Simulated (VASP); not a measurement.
# S (Pm-3n) in VASP: relaxation of cell and atoms with r2SCAN

Aim: the relaxation of cell and atoms of S with r2SCAN.

All numbers are computed with VASP 6.6.1; they aren't measurements. Logs are shortened: lines on timing, memory, paths and dates and some standing lists are left out, and cuts for length are marked.

## 1. The cell of the first run

The structure is cubic, space group Pm-3n (No. 223). Conventional cell: a = 6.079 Å, b = 6.079 Å, c = 6.079 Å, α = 90.00°, β = 90.00°, γ = 90.00°. S (site symmetry m-3) has 12 S at 3.40 Å within 4.5 Å. S (site symmetry -4m2) has 14 S at 3.04 to 3.72 Å within 4.0 Å.

## 2. Relaxation of cell and atoms, r2SCAN

File POSCAR:

```
S
1.0
    6.0785258307      0.0000000000      0.0000000000
    0.0000000000      6.0785258307      0.0000000000
    0.0000000000      0.0000000000      6.0785258307
S
8
Direct
    0.5000000000      0.5000000000      0.5000000000
    0.0000000000      0.0000000000      0.0000000000
    0.2500000000      0.0000000000      0.5000000000
    0.5000000000      0.2500000000      0.0000000000
    0.5000000000      0.7500000000      0.0000000000
    0.7500000000      0.0000000000      0.5000000000
    0.0000000000      0.5000000000      0.7500000000
    0.0000000000      0.5000000000      0.2500000000
```

File INCAR.step1:

```
SYSTEM = S
PREC     = Accurate       ! precision mode
ENCUT    = 600            ! plane-wave cutoff, eV
ISMEAR   = 0              ! smearing method
SIGMA    = 0.1            ! smearing width, eV
LREAL    = .FALSE.        ! projectors in reciprocal space
LASPH    = .TRUE.         ! aspherical terms in the spheres
NELM     = 100            ! most SCF steps
GGA      = PE             ! functional
ALGO     = Normal         ! electronic algorithm
EDIFF    = 1E-4           ! SCF threshold, eV
LWAVE    = .TRUE.         ! write WAVECAR
LCHARG   = .FALSE.        ! write CHGCAR
```

File INCAR.step2:

```
SYSTEM = S
PREC     = Accurate       ! precision mode
ENCUT    = 600            ! plane-wave cutoff, eV
EDIFF    = 1E-6           ! SCF threshold, eV
ISMEAR   = 0              ! smearing method
SIGMA    = 0.1            ! smearing width, eV
LREAL    = .FALSE.        ! projectors in reciprocal space
LASPH    = .TRUE.         ! aspherical terms in the spheres
NELM     = 100            ! most SCF steps
ALGO     = Normal         ! electronic algorithm
ISIF     = 3              ! what is computed and relaxed
LWAVE    = .FALSE.        ! write WAVECAR
LCHARG   = .FALSE.        ! write CHGCAR
METAGGA  = R2SCAN         ! meta-GGA
LMIXTAU  = .TRUE.       
IBRION   = 2              ! ionic algorithm
NSW      = 90             ! ionic steps
EDIFFG   = -0.04          ! ionic threshold
ISTART   = 1
```

File KPOINTS:

```
regular mesh
0
G
  4 4 4
  0 0 0
```

Potentials or basis: VASP PAW PBE potentials, release 64 (S).

Run with:

```console
cat potpaw_PBE.64/S/POTCAR > POTCAR
cp INCAR.step1 INCAR
mpirun -np 1 vasp_std > vasp.out
cp INCAR.step2 INCAR
mpirun -np 1 vasp_std > vasp.out
```

OUTCAR:

```text
SYSTEM = S
   PREC = Accurate
   ENCUT = 600
   EDIFF = 1E-6
   ISMEAR = 0
   LREAL = .FALSE.
   LASPH = .TRUE.
   NELM = 100
   ISIF = 3
   METAGGA = R2SCAN
   IBRION = 2
   NSW = 90
   EDIFFG = -0.04
   ISTART = 1

 ion  position               nearest neighbor table
   1  0.500  0.500  0.500-
   2  0.000  0.000  0.000-
   3  0.250  0.000  0.500-
   4  0.500  0.250  0.000-
   5  0.500  0.750  0.000-
   6  0.750  0.000  0.500-
   7  0.000  0.500  0.750-
   8  0.000  0.500  0.250-

  LATTYP: Found a simple cubic cell.
 ALAT       =     6.0785258307

  Lattice vectors:

 A1 = (   6.0785258307,   0.0000000000,   0.0000000000)
 A2 = (   0.0000000000,   6.0785258307,   0.0000000000)
 A3 = (   0.0000000000,   0.0000000000,   6.0785258307)

Analysis of symmetry for initial positions (statically):
=====================================================================
 Subroutine PRICEL returns:
 Original cell was already a primitive cell.

 Routine SETGRP: Setting up the symmetry group for a
 simple cubic supercell.

 Subroutine GETGRP returns: Found 48 space group operations
 (whereof 24 operations were pure point group operations)
 out of a pool of 48 trial point group operations.

The static configuration has the point symmetry T_h .
 The point group associated with its full space group is O_h .

Analysis of symmetry for dynamics (positions and initial velocities):
=====================================================================
 Subroutine PRICEL returns:
 Original cell was already a primitive cell.

 Routine SETGRP: Setting up the symmetry group for a
 simple cubic supercell.

 Subroutine GETGRP returns: Found 48 space group operations
 (whereof 24 operations were pure point group operations)
 out of a pool of 48 trial point group operations.

The dynamic configuration has the point symmetry T_h .
 The point group associated with its full space group is O_h .

 Subroutine INISYM returns: Found 48 space group operations
 (whereof 24 operations are pure point group operations),
 and found     1 'primitive' translations

----------------------------------------------------------------------------------------

                                     Primitive cell

  volume of cell :     224.5923

  direct lattice vectors                    reciprocal lattice vectors
     6.078525831  0.000000000  0.000000000     0.164513573  0.000000000  0.000000000
     0.000000000  6.078525831  0.000000000     0.000000000  0.164513573  0.000000000
     0.000000000  0.000000000  6.078525831     0.000000000  0.000000000  0.164513573

[... 64 lines left out ...]
   total plane-waves  NPLWV = 125000
   dimension x,y,z NGX =    50 NGY =   50 NGZ =   50
   dimension x,y,z NGXF=   100 NGYF=  100 NGZF=  100
   ions per type =               8
   NGX,Y,Z   is equivalent  to a cutoff of  13.67, 13.67, 13.67 a.u.
   NGXF,Y,Z  is equivalent  to a cutoff of  27.35, 27.35, 27.35 a.u.
 SYSTEM =  S
   PREC   = accura    normal or accurate (medium, high low for compatibility)
   ISTART =      1    job   : 0-new  1-cont  2-samecut
   ICHARG =      0    charge: 1-file 2-atom 10-const
   ISPIN  =      1    spin polarized calculation?
   LNONCOLLINEAR =      F non collinear calculations
   LSORBIT =      F    spin-orbit coupling
   LASPH  =      T    aspherical Exc in radial PAW
   ENCUT  =  600.0 eV  44.10 Ry    6.64 a.u.  12.14 12.14 12.14*2*pi/ulx,y,z
   NELM   =    100;   NELMIN=  2; NELMDL=  0     # of ELM steps
   EDIFF  = 0.1E-05   stopping-criterion for ELM
   LREAL  =      F    real-space projection
   EDIFFG = -.4E-01   stopping-criterion for IOM
   NSW    =     90    number of steps for IOM
   IBRION =      2    ionic relax: 0-MD 1-quasi-New 2-CG
   NFREE  =      1    steps in history (QN), initial steepest desc. (CG)
   ISIF   =      3    stress and relaxation
   ISYM   =      2    0-nonsym 1-usesym 2-fastsym
   POTIM  = 0.5000    time-step for ionic-motion
   TEBEG  =    0.0;   TEEND  =   0.0 temperature during run
   PSTRESS=    0.0 pullay stress
   NELECT =      48.0000    total number of electrons
   NUPDOWN=      -1.0000    fix difference up-down
   EMIN   =  10.00;   EMAX   =-10.00  energy-range for DOS
   EFERMI =   0.00;   METHOD = LEGACY
   ISMEAR =     0;   SIGMA  =   0.10  broadening in eV -4-tet -1-fermi 0-gaus
   EFERMI_NEDOS =   21; number of points for ismear=-14 and -15
   IALGO  =     38    algorithm
   IMIX   =      4    mixing-type and parameters
     AMIX     =   0.40;   BMIX     =  1.00
     AMIX_MAG =   1.60;   BMIX_MAG =  1.00
  volume/ion in A,a.u.               =      28.07       189.45
  Fermi-wavevector in a.u.,A,eV,Ry     =   0.978792  1.849648 13.034835  0.958033
  Thomas-Fermi vector in A             =   2.109595
   LORBIT       =      0    0 simple, 1 ext, 2 COOP (PROOUT), +10 PAW based schemes
   METAGGA = R2SCAN    functional components
   LHFCALC =     F    Hartree Fock is set to
   AEXX    =    0.0000 exact exchange contribution
   IVDW    =     0    specifies the selected vdW correction
   LEPSILON=     F    determine dielectric tensor
   LRPA    =     F    only Hartree local field effects (RPA)
 conjugate gradient relaxation of ions
 non-spin polarized calculation
 Gauss-broadening in eV      SIGMA  =   0.10
  energy-cutoff  :      600.00
  volume of cell :      224.59
 maximum number of plane-waves:      7568
 NGX is ok and might be reduce to    50
   NGX = 25   NGY = 25   NGZ = 25

--------------------------------------- Ionic step        1  -------------------------------------------

 number of electron      48.0000008 magnetization

 Free energy of the ion-electron system (eV)
  ---------------------------------------------------
  ext. energy  EPLUGINS =         0.00000000
  ---------------------------------------------------
  free energy    TOTEN  =       -46.32083240 eV

  energy without entropy =      -46.20268658  energy(sigma->0) =      -46.26175949

 E-fermi :   0.6501     XC(G=0):  -8.9324

 val. band max:        0.6473202732   @ k =   0.2500   0.2500   0.0000
 cond. band min:       0.6703257636   @ k =   0.2500   0.2500   0.0000
 fundamental gap:      0.0230054904
 Fermi energy:         0.6501198471

 k-point     1 :       0.0000    0.0000    0.0000
  band No.  band energies     occupation
      1     -12.5524      2.00000
      2     -11.3667      2.00000
      3     -11.3667      2.00000
      4     -11.3207      2.00000
      5     -10.6951      2.00000
      6     -10.4349      2.00000
[... 476 lines left out ...]
--------------------------------------- Ionic step        5  -------------------------------------------

 number of electron      47.9999996 magnetization

 Free energy of the ion-electron system (eV)
  ---------------------------------------------------
  ext. energy  EPLUGINS =         0.00000000
  ---------------------------------------------------
  free energy    TOTEN  =       -52.49870337 eV

  energy without entropy =      -52.43832379  energy(sigma->0) =      -52.46851358

 E-fermi :   6.7803     XC(G=0): -11.5777

 val. band max:        6.7464759308   @ k =   0.2500   0.2500   0.0000
 cond. band min:       6.8092531970   @ k =   0.2500   0.2500   0.0000
 fundamental gap:      0.0627772661
 Fermi energy:         6.7802506938

 k-point     1 :       0.0000    0.0000    0.0000
  band No.  band energies     occupation
      1     -10.4016      2.00000
      2      -7.0370      2.00000
      3      -7.0370      2.00000
      4      -6.9374      2.00000
      5      -4.7836      2.00000
      6      -4.7836      2.00000
[... 344 lines left out ...]
  FREE ENERGIE OF THE ION-ELECTRON SYSTEM (eV)
  ---------------------------------------------------
  free  energy   TOTEN  =       -52.4987033717 eV

  energy  without entropy=      -52.4383237904  energy(sigma->0) =      -52.46851358

 reached required accuracy - stopping structural energy minimisation
```

OUTCAR.step1:

```text
SYSTEM = S
   PREC = Accurate
   ENCUT = 600
   ISMEAR = 0
   LREAL = .FALSE.
   LASPH = .TRUE.
[... 550 lines left out ...]
      4.55889      0.00000      3.03926        -0.000000      0.000000     -0.000000
      0.00000      3.03926      4.55889        -0.000000      0.000000     -0.000000
      0.00000      3.03926      1.51963        -0.000000      0.000000     -0.000000
 -----------------------------------------------------------------------------------
    total drift:                                0.000000     -0.000000     -0.000000

  FREE ENERGIE OF THE ION-ELECTRON SYSTEM (eV)
  ---------------------------------------------------
  free  energy   TOTEN  =       -16.5932499350 eV

  energy  without entropy=      -16.4712875357  energy(sigma->0) =      -16.53226874
```

It took 33 min on 1 thread of Intel Xeon Platinum 8375C at 2.90GHz (Ice Lake), shared host; peak memory 0.4 GiB.

What came out:

```yaml
Free_energy: -52.4987 eV
Relaxed_volume: 16.40 Å³/atom
Relaxed_cell: a = 5.081 Å, b = 5.081 Å, c = 5.081 Å, α = 90.00°, β = 90.00°, γ = 90.00°
Space_group_after_relaxing_to_0.1_Å: Pm-3n (No. 223)
Energy_gained_by_relaxing: 772.2 meV/atom
Ionic_steps: 5
Pressure_after_relaxing: -0.1 GPa
```

The path:
```
step  energy change (eV)  largest force (eV/Å)  pressure (GPa)  volume (Å³)
   1              0.0000                0.0000          -12.65       224.59
   2             -5.0583                0.0000          -10.32       159.97
   3             -6.1447                0.0000           -2.41       135.25
   4             -6.1745                0.0000            0.84       129.60
   5             -6.1779                0.0000           -0.13       131.17
```

Final structure:
```
S
1.0
     5.08098    0.00000    0.00000
     0.00000    5.08098    0.00000
     0.00000    0.00000    5.08098
S
8
Direct
  0.50000 0.50000 0.50000
  0.00000 0.00000 0.00000
  0.25000 0.00000 0.50000
  0.50000 0.25000 0.00000
  0.50000 0.75000 0.00000
  0.75000 0.00000 0.50000
  0.00000 0.50000 0.75000
  0.00000 0.50000 0.25000
```

Levels at points of the mesh, in eV from the Fermi level:
| k point | band 21 | band 22 | band 23 | band 24 | band 25 | band 26 | band 27 | band 28 |
| --- | --- | --- | --- | --- | --- | --- | --- | --- |
| (0.00, 0.00, 0.00) | -0.26 | -0.26 | -0.26 | 0.12 | 0.12 | 0.12 | 1.67 | 1.67 |
| (0.50, 0.00, 0.00) | -1.16 | -1.16 | -0.44 | -0.44 | 0.19 | 0.19 | 1.55 | 1.55 |
| (0.50, 0.50, 0.00) | -1.43 | -0.68 | -0.25 | -0.25 | 0.35 | 0.35 | 0.44 | 0.50 |
| (0.50, 0.50, 0.50) | -1.11 | -1.11 | -0.94 | -0.94 | -0.94 | -0.94 | -0.40 | -0.40 |

Caveat: the volume moved by over 15 % at a fixed basis, so the end points are rough; the highest band isn't always empty, so the run may have too few bands; the PAW data sets were made with another functional, which shifts forces and pressure a little.

Checking the settings:

There is a warning in the output of the VASP run above:

```
Your highest band is occupied at some k-points! Unless you are
performing a calculation for an insulator or semiconductor, without
unoccupied bands, you have included TOO FEW BANDS!! Please increase
the parameter NBANDS in file INCAR to ensure that the highest band
is unoccupied at all k-points. It is always recommended to include
a few unoccupied bands to accelerate the convergence of
molecular-dynamics runs (even for insulators or semiconductors),
since the presence of unoccupied bands improves wavefunction
prediction and helps to suppress 'band-crossings'.
```

With 29 bands the highest one wasn't always empty. A run without an empty band can't tell whether further states should be occupied, and if they should, its results are off.

The run was repeated with this line in the INCAR, all else as before:

```
NBANDS = 41
```

The warning no longer appears.

|  | first run | second run |
| --- | --- | --- |
| energy per atom, σ → 0 (eV) | -6.5586 | -6.5631 |
| relaxed volume per atom (Å³) | 16.40 | 16.37 |
| relaxed length of the first cell vector (Å) | 5.081 | 5.078 |

With the change the energy per atom falls by 0.0045 eV. As far as this setting goes, the second run's values are the better ones. But the second run ends far from its input cell, whose plane waves it kept, so it should be relaxed again from there. The other settings and the input cell are as before, and weren't tested.

Both runs used VASP 6.6.1, the later one in a build with local bug fixes that don't change this comparison. The second took 17 min on one core of an Intel Xeon 6975P-C, on a shared host.
